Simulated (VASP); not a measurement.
# Sn3C (Fm-3m) in VASP: notebook, part 2 of 2

VASP 6.6.1.

## Step 4: Relaxation of cell and atoms, PBE

This run uses another cell than the first one, of 23.42 Å³/atom.

Contents of INCAR:

```
SYSTEM = Sn3C
PREC = Accurate
ENCUT = 600
EDIFF = 1E-6
ISMEAR = 0
SIGMA = 0.1
LREAL = .False.
LASPH = .True.
NELM = 80
ALGO = Normal
ISIF = 3
LWAVE = .False.
LCHARG = .False.
GGA = PE
IBRION = 2
NSW = 90
EDIFFG = -0.04
```

Contents of KPOINTS:

```
regular mesh
0
Gamma
  4 4 4
  0 0 0
```

Contents of POSCAR:

```
Sn3C
1.0
    0.0000000000      3.6046104800      3.6046104800
    3.6046104800      0.0000000000      3.6046104800
    3.6046104800      3.6046104800      0.0000000000
Sn C
3 1
Direct
    0.2500000000      0.2500000000      0.2500000000
    0.7500000000      0.7500000000      0.7500000000
    0.5000000000      0.5000000000      0.5000000000
    0.0000000000      0.0000000000      0.0000000000
```

Potentials or basis: VASP PAW PBE potentials, release 64 (Sn_d, C).

On the command line:

```console
> cat potpaw_PBE.64/Sn_d/POTCAR potpaw_PBE.64/C/POTCAR > POTCAR
> mpirun -np 1 vasp_std > vasp.out
```

OUTCAR:

```text
SYSTEM = Sn3C
   PREC = Accurate
   ENCUT = 600
   EDIFF = 1E-6
   ISMEAR = 0
   LREAL = .False.
   LASPH = .True.
   NELM = 80
   ISIF = 3
   GGA = PE
   IBRION = 2
   NSW = 90
   EDIFFG = -0.04

 ion  position               nearest neighbor table
   1  0.250  0.250  0.250-   3 3.12   3 3.12   3 3.12   3 3.12   2 3.60   2 3.60   2 3.60   2 3.60
                             2 3.60   2 3.60
   2  0.750  0.750  0.750-   3 3.12   3 3.12   3 3.12   3 3.12   1 3.60   1 3.60   1 3.60   1 3.60
                             1 3.60   1 3.60
   3  0.500  0.500  0.500-   1 3.12   1 3.12   1 3.12   1 3.12   2 3.12   2 3.12   2 3.12   2 3.12

   4  0.000  0.000  0.000-

  LATTYP: Found a face centered cubic cell.
 ALAT       =     7.2092209600

[... 175 lines left out ...]
  --------------------------------------------------------------------------------------
  -------------------------------------------------------------------------------------
  Total       -2.1612694     -2.1612694     -2.1612694      0.0000000     -0.0000000      0.0000000
  in kB      -36.9670218    -36.9670218    -36.9670218      0.0000000     -0.0000000      0.0000000
  external PRESSURE =     -36.9670218 kB  Pullay stress =       0.0000000 kB
[... 63 lines left out ...]
--------------------------------------- Ionic step        3  -------------------------------------------

 number of electron      46.0000000 magnetization

 Free energy of the ion-electron system (eV)
  ---------------------------------------------------
  ext. energy  EPLUGINS =         0.00000000
  ---------------------------------------------------
  free energy    TOTEN  =       -15.46243877 eV

  energy without entropy =      -15.43613338  energy(sigma->0) =      -15.44928607

 E-fermi :   8.1063     XC(G=0): -10.6530

 val. band max:        8.0523953439   @ k =   0.5000   0.2500   0.0000
 cond. band min:       8.1158966804   @ k =   0.2500   0.2500   0.0000
 fundamental gap:      0.0635013365
 Fermi energy:         8.1062887729

 k-point     1 :       0.0000    0.0000    0.0000
  band No.  band energies     occupation
      1     -13.7447      2.00000
      2     -13.7447      2.00000
      3     -13.7120      2.00000
      4     -13.7120      2.00000
      5     -13.7120      2.00000
      6     -13.6518      2.00000
[... 260 lines left out ...]
  FREE ENERGIE OF THE ION-ELECTRON SYSTEM (eV)
  ---------------------------------------------------
  free  energy   TOTEN  =       -15.4624387660 eV

  energy  without entropy=      -15.4361333820  energy(sigma->0) =      -15.44928607

 reached required accuracy - stopping structural energy minimisation
```

CONTCAR:

```text
Sn3C
   1.00000000000000
    -0.0000000000000000    3.5241198830424891    3.5241198830424891
     3.5241198830424891   -0.0000000000000000    3.5241198830424891
     3.5241198830424891    3.5241198830424891    0.0000000000000000
  Sn              C
     3     1
Direct
     0.2500000000000000    0.2500000000000000    0.2500000000000000
     0.7500000000000000    0.7500000000000000    0.7500000000000000
     0.5000000000000000    0.5000000000000000    0.5000000000000000
     0.0000000000000000    0.0000000000000000    0.0000000000000000

  0.00000000E+00  0.00000000E+00  0.00000000E+00
  0.00000000E+00  0.00000000E+00  0.00000000E+00
  0.00000000E+00  0.00000000E+00  0.00000000E+00
  0.00000000E+00  0.00000000E+00  0.00000000E+00
```

Wall time 2.8 min (1 thread of AMD EPYC 7R13, shared host); peak memory 0.24 GiB.

Results:

- Free energy: -15.4624 eV
- Relaxed volume: 21.88 Å³/atom
- Relaxed cell: a = 4.984 Å, b = 4.984 Å, c = 4.984 Å, α = 60.00°, β = 60.00°, γ = 60.00°
- Space group after relaxing (to 0.1 Å): Fm-3m (No. 225)
- Energy gained by relaxing: 18.8 meV/atom
- Ionic steps: 3
- Pressure after relaxing: 0.0 GPa

The path:
```tsv
step	energy change (eV)	largest force (eV/Å)	pressure (GPa)	volume (Å³)
1	0.0000	0.0000	-3.70	93.67
2	-0.0730	0.0000	0.76	86.54
3	-0.0753	0.0000	0.00	87.54
```

Final structure:
```xyz
4
Lattice="0.0000 3.5241 3.5241 3.5241 0.0000 3.5241 3.5241 3.5241 0.0000" Properties=species:S:1:pos:R:3 pbc="T T T"
Sn    1.7621    1.7621    1.7621
Sn    5.2862    5.2862    5.2862
Sn    3.5241    3.5241    3.5241
C     0.0000    0.0000    0.0000
```

Caveat: the k points lie up to 0.39 Å⁻¹ apart in the final cell; the highest band isn't always empty, so the run may have too few bands; spin-orbit coupling is left out, which moves the levels of the heavy elements.

## Step 5: Single point, PBE

This run uses another cell than the first one, of 22.05 Å³/atom.

Contents of INCAR:

```
PREC = Accurate
ENCUT = 520
EDIFF = 1E-7
ISMEAR = 0
SIGMA = 0.1
LREAL = F
LASPH = T
NELM = 100
ALGO = Normal
ISIF = 2
LWAVE = F
LCHARG = F
GGA = PE
NBANDS = 31
```

Contents of KPOINTS:

```
regular mesh
0
Gamma
  12 12 12
```

Contents of POSCAR:

```
Sn3C
1.0
    0.0000000000      3.5329347262      3.5329347262
    3.5329347262      0.0000000000      3.5329347262
    3.5329347262      3.5329347262      0.0000000000
Sn C
3 1
Direct
    0.2500000000      0.2500000000      0.2500000000
    0.7500000000      0.7500000000      0.7500000000
    0.5000000000      0.5000000000      0.5000000000
    0.0000000000      0.0000000000      0.0000000000
```

On the command line:

```console
> cat potpaw_PBE.64/Sn_d/POTCAR potpaw_PBE.64/C/POTCAR > POTCAR
> mpirun -np 1 vasp_std > vasp.out
```

It took 7.4 min on 1 thread of AMD EPYC 7R13, shared host; peak memory 0.3 GiB.

The run converged. Its results:

| Quantity | Value |
| --- | --- |
| Free energy | -15.3328 eV |
| Pressure | -0.1 GPa |
| Band gap on the k mesh | zero (bands 23 and 24 overlap by 2.42 eV) |

Levels at points of the mesh, in eV from the Fermi level:
| k point | band 21 | band 22 | band 23 | band 24 | band 25 | band 26 |
| --- | --- | --- | --- | --- | --- | --- |
| (0.00, 0.00, 0.00) | -1.50 | -1.50 | -1.08 | -1.08 | -1.08 | -0.39 |
| (0.50, 0.00, 0.00) | -2.25 | -2.14 | -2.14 | 0.49 | 1.06 | 2.54 |
| (0.50, 0.50, 0.00) | -4.49 | 0.92 | 1.16 | 1.16 | 1.68 | 3.76 |

Caveat: spin-orbit coupling is left out, which moves the levels of the heavy elements.

## Step 6: Relaxation of cell and atoms, PBE

Contents of INCAR:

```
PREC     = Accurate       # precision mode
ENCUT    = 600            # plane-wave cutoff, eV
EDIFF    = 1E-7           # SCF threshold, eV
ISMEAR   = 0              # smearing method
SIGMA    = 0.1            # smearing width, eV
LREAL    = F              # projectors in reciprocal space
LASPH    = T              # aspherical terms in the spheres
NELM     = 80             # most SCF steps
ALGO     = Normal         # electronic algorithm
ISIF     = 3              # what is computed and relaxed
LWAVE    = F              # write WAVECAR
LCHARG   = F              # write CHGCAR
GGA      = PE             # functional
IBRION   = 2              # ionic algorithm
NSW      = 100            # ionic steps
EDIFFG   = -0.01          # ionic threshold
```

KPOINTS is that of step 5.

Contents of POSCAR:

```
Sn3C
1.0
    0.0000000000      3.5247180314      3.5247180314
    3.5247180314      0.0000000000      3.5247180314
    3.5247180314      3.5247180314      0.0000000000
Sn C
3 1
Direct
    0.2500000000      0.2500000000      0.2500000000
    0.7500000000      0.7500000000      0.7500000000
    0.5000000000      0.5000000000      0.5000000000
    0.0000000000      0.0000000000      0.0000000000
```

Potentials or basis: VASP PAW PBE potentials, release 64 (Sn_d, C).

On the command line:

```console
> cat potpaw_PBE.64/Sn_d/POTCAR potpaw_PBE.64/C/POTCAR > POTCAR
> mpirun -np 1 vasp_std > vasp.out
```

OUTCAR:

```text
PREC = Accurate
   ENCUT = 600
   EDIFF = 1E-7
   ISMEAR = 0
   LREAL = F
   LASPH = T
   NELM = 80
   ISIF = 3
   GGA = PE
   IBRION = 2
   NSW = 100
   EDIFFG = -0.01

 ion  position               nearest neighbor table
   1  0.250  0.250  0.250-   3 3.05   3 3.05   3 3.05   3 3.05   2 3.52   2 3.52   2 3.52   2 3.52
                             2 3.52   2 3.52
   2  0.750  0.750  0.750-   3 3.05   3 3.05   3 3.05   3 3.05   1 3.52   1 3.52   1 3.52   1 3.52
                             1 3.52   1 3.52
   3  0.500  0.500  0.500-   1 3.05   2 3.05   1 3.05   1 3.05   1 3.05   2 3.05   2 3.05   2 3.05

   4  0.000  0.000  0.000-

  LATTYP: Found a face centered cubic cell.
 ALAT       =     7.0494360628

  Lattice vectors:

 A1 = (   0.0000000000,   3.5247180314,   3.5247180314)
 A2 = (   3.5247180314,   0.0000000000,   3.5247180314)
 A3 = (   3.5247180314,   3.5247180314,   0.0000000000)

Analysis of symmetry for initial positions (statically):
=====================================================================
 Subroutine PRICEL returns:
 Original cell was already a primitive cell.

 Routine SETGRP: Setting up the symmetry group for a
 face centered cubic supercell.

 Subroutine GETGRP returns: Found 48 space group operations
 (whereof 48 operations were pure point group operations)
 out of a pool of 48 trial point group operations.

The static configuration has the point symmetry O_h .

Analysis of symmetry for dynamics (positions and initial velocities):
=====================================================================
 Subroutine PRICEL returns:
 Original cell was already a primitive cell.

 Routine SETGRP: Setting up the symmetry group for a
[... 182 lines left out ...]
      1.76236      1.76236      1.76236        -0.000000      0.000000      0.000000
      5.28708      5.28708      5.28708         0.000000     -0.000000     -0.000000
      3.52472      3.52472      3.52472         0.000000     -0.000000      0.000000
      0.00000      0.00000      0.00000         0.000000     -0.000000      0.000000
 -----------------------------------------------------------------------------------
    total drift:                               -0.000000     -0.000000      0.000000

  FREE ENERGIE OF THE ION-ELECTRON SYSTEM (eV)
  ---------------------------------------------------
  free  energy   TOTEN  =       -15.3315169630 eV

  energy  without entropy=      -15.3190033440  energy(sigma->0) =      -15.32526015

--------------------------------------- Ionic step        2  -------------------------------------------

 number of electron      46.0000005 magnetization

 Free energy of the ion-electron system (eV)
  ---------------------------------------------------
  ext. energy  EPLUGINS =         0.00000000
  ---------------------------------------------------
  free energy    TOTEN  =       -15.33222463 eV

  energy without entropy =      -15.31963365  energy(sigma->0) =      -15.32592914

 E-fermi :   7.8559     XC(G=0): -10.6165

 val. band max:        7.8517412560   @ k =   0.0833   0.0833   0.0000
 cond. band min:       7.8580110277   @ k =   0.5000   0.2500   0.0833
 fundamental gap:      0.0062697717
 Fermi energy:         7.8558624895

 k-point     1 :       0.0000    0.0000    0.0000
  band No.  band energies     occupation
      1     -13.7908      2.00000
      2     -13.7908      2.00000
      3     -13.7714      2.00000
      4     -13.7714      2.00000
      5     -13.7714      2.00000
      6     -13.6905      2.00000
[... 709 lines left out ...]
     26       9.8500      0.00000
     27      11.1905      0.00000

 [... further k-points ...]

------------------------ aborting loop because EDIFF is reached ----------------------------------------

  FORCE on cell =-STRESS in cart. coord.  units (eV):
  Direction    XX          YY          ZZ          XY          YZ          ZX
  --------------------------------------------------------------------------------------
  -------------------------------------------------------------------------------------
  Total       -0.0112988     -0.0112988     -0.0112988      0.0000000     -0.0000000     -0.0000000
  in kB       -0.2052112     -0.2052112     -0.2052112      0.0000000     -0.0000000     -0.0000000
  external PRESSURE =      -0.2052112 kB  Pullay stress =       0.0000000 kB

 VOLUME and BASIS-vectors are now :
 -----------------------------------------------------------------------------
  energy-cutoff  :      600.00
  volume of cell :       88.22
      direct lattice vectors                 reciprocal lattice vectors
    -0.000000000  3.533224009  3.533224009    -0.141513813  0.141513813  0.141513813
     3.533224009  0.000000000  3.533224009     0.141513813 -0.141513813  0.141513813
     3.533224009  3.533224009 -0.000000000     0.141513813  0.141513813 -0.141513813

 POSITION                                       TOTAL-FORCE (eV/Angst)
 -----------------------------------------------------------------------------------
      1.76661      1.76661      1.76661         0.000000      0.000000      0.000000
      5.29984      5.29984      5.29984        -0.000000     -0.000000     -0.000000
      3.53322      3.53322      3.53322         0.000000      0.000000      0.000000
      3.53322      7.06645      3.53322         0.000000      0.000000      0.000000
 -----------------------------------------------------------------------------------
    total drift:                               -0.000000     -0.000000      0.000000

  FREE ENERGIE OF THE ION-ELECTRON SYSTEM (eV)
  ---------------------------------------------------
  free  energy   TOTEN  =       -15.3322246259 eV

  energy  without entropy=      -15.3196336453  energy(sigma->0) =      -15.32592914

 reached required accuracy - stopping structural energy minimisation
```

CONTCAR:

```text
Sn3C
   1.00000000000000
    -0.0000000000000000    3.5332240091159601    3.5332240091159601
     3.5332240091159601    0.0000000000000000    3.5332240091159601
     3.5332240091159601    3.5332240091159601   -0.0000000000000000
  Sn              C
     3     1
Direct
     0.2500000000000000    0.2500000000000000    0.2500000000000000
     0.7500000000000000    0.7500000000000000    0.7500000000000000
     0.5000000000000000    0.5000000000000000    0.5000000000000000
     1.0000000000000000    0.0000000000000000    1.0000000000000000

  0.00000000E+00  0.00000000E+00  0.00000000E+00
  0.00000000E+00  0.00000000E+00  0.00000000E+00
  0.00000000E+00  0.00000000E+00  0.00000000E+00
  0.00000000E+00  0.00000000E+00  0.00000000E+00
```

Run time: 18 min. Hardware: 1 thread of AMD EPYC 7R13, shared host; peak memory 0.33 GiB.

What came out:

```
Free energy                           : -15.3322 eV
Relaxed volume                        : 22.05 Å³/atom
Relaxed cell                          : a = 4.997 Å, b = 4.997 Å, c = 4.997 Å, α = 60.00°, β = 60.00°, γ = 60.00°
Space group after relaxing (to 0.1 Å) : Fm-3m (No. 225)
Energy gained by relaxing             : 0.2 meV/atom
Ionic steps                           : 2
Pressure after relaxing               : 0.0 GPa
```

The path:
| step | energy change (eV) | largest force (eV/Å) | pressure (GPa) | volume (Å³) |
| --- | --- | --- | --- | --- |
| 1 | 0.0000 | 0.0000 | 0.37 | 87.58 |
| 2 | -0.0007 | 0.0000 | -0.02 | 88.22 |

Final structure:
```
Sn C
1.0
     0.00000    3.53322    3.53322
     3.53322    0.00000    3.53322
     3.53322    3.53322    0.00000
Sn C
3 1
Cartesian
  1.7666 1.7666 1.7666
  5.2998 5.2998 5.2998
  3.5332 3.5332 3.5332
  3.5332 7.0664 3.5332
```

Caveat: the highest band isn't always empty, so the run may have too few bands; spin-orbit coupling is left out, which moves the levels of the heavy elements.

## Step 7: The runs side by side

| task | cell | k mesh | cutoff (eV) | gap on the mesh (eV) | pressure (GPa) | relaxed volume (Å³/atom) |
| --- | --- | --- | --- | --- | --- | --- |
| single point | a = 4.985 Å, angles 60.0°, 4 atoms | 4 × 4 × 4 | 520 | none | -0.1 | - |
| single point | a = 5.098 Å, angles 60.0°, 4 atoms | 4 × 4 × 4 | 520 | none | -3.7 | - |
| relaxation of cell and atoms | relaxed from a = 5.098 Å, angles 60.0°, 4 atoms | 4 × 4 × 4 | 600 | - | 0.0 | 21.88 |
| single point | a = 4.996 Å, angles 60.0°, 4 atoms | 12 × 12 × 12 | 520 | none | -0.1 | - |
| relaxation of cell and atoms | relaxed from a = 4.985 Å, angles 60.0°, 4 atoms | 12 × 12 × 12 | 600 | - | 0.0 | 22.05 |

Alike in all rows: level PBE; potentials or basis VASP PAW PBE potentials, release 64 (Sn_d, C); no spin polarisation; smearing gaussian 0.1 eV.

Caveats: some runs use coarse meshes; spin-orbit coupling is left out, which moves the levels of the heavy elements; the highest band isn't always empty, so the run may have too few bands (at least some runs).

Absolute energies hang on the potentials; compare differences alone.

The gap in the log of VASP goes by the Fermi energy; the results here count the filled bands.

Checking the settings:

There is a warning in the output of one of the VASP runs behind these results (Sn3C, PBE, 4×4×4 mesh):

```
Your highest band is occupied at some k-points! Unless you are
performing a calculation for an insulator or semiconductor, without
unoccupied bands, you have included TOO FEW BANDS!! Please increase
the parameter NBANDS in file INCAR to ensure that the highest band
is unoccupied at all k-points. It is always recommended to include
a few unoccupied bands to accelerate the convergence of
molecular-dynamics runs (even for insulators or semiconductors),
since the presence of unoccupied bands improves wavefunction
prediction and helps to suppress 'band-crossings'.
```

With 27 bands the highest one wasn't always empty. A run without an empty band can't tell whether further states should be occupied, and if they should, its results are off.

The run was repeated with this line in the INCAR, and nothing else changed:

```
NBANDS = 38
```

The warning no longer appears.

|  | first run | second run |
| --- | --- | --- |
| energy per atom, σ → 0 (eV) | -3.8623 | -3.8664 |
| relaxed volume per atom (Å³) | 21.88 | 21.87 |
| relaxed length of the first cell vector (Å) | 4.984 | 4.983 |

With the change the energy per atom falls by 0.0041 eV. As far as this setting goes, the second run's values are the better ones. The other settings and the input cell are as before, and weren't tested.

Both runs used VASP 6.6.1, the later one in a build with local bug fixes that don't change this comparison. The second took 59 s on one core of an Intel Xeon 6975P-C, on a shared host.
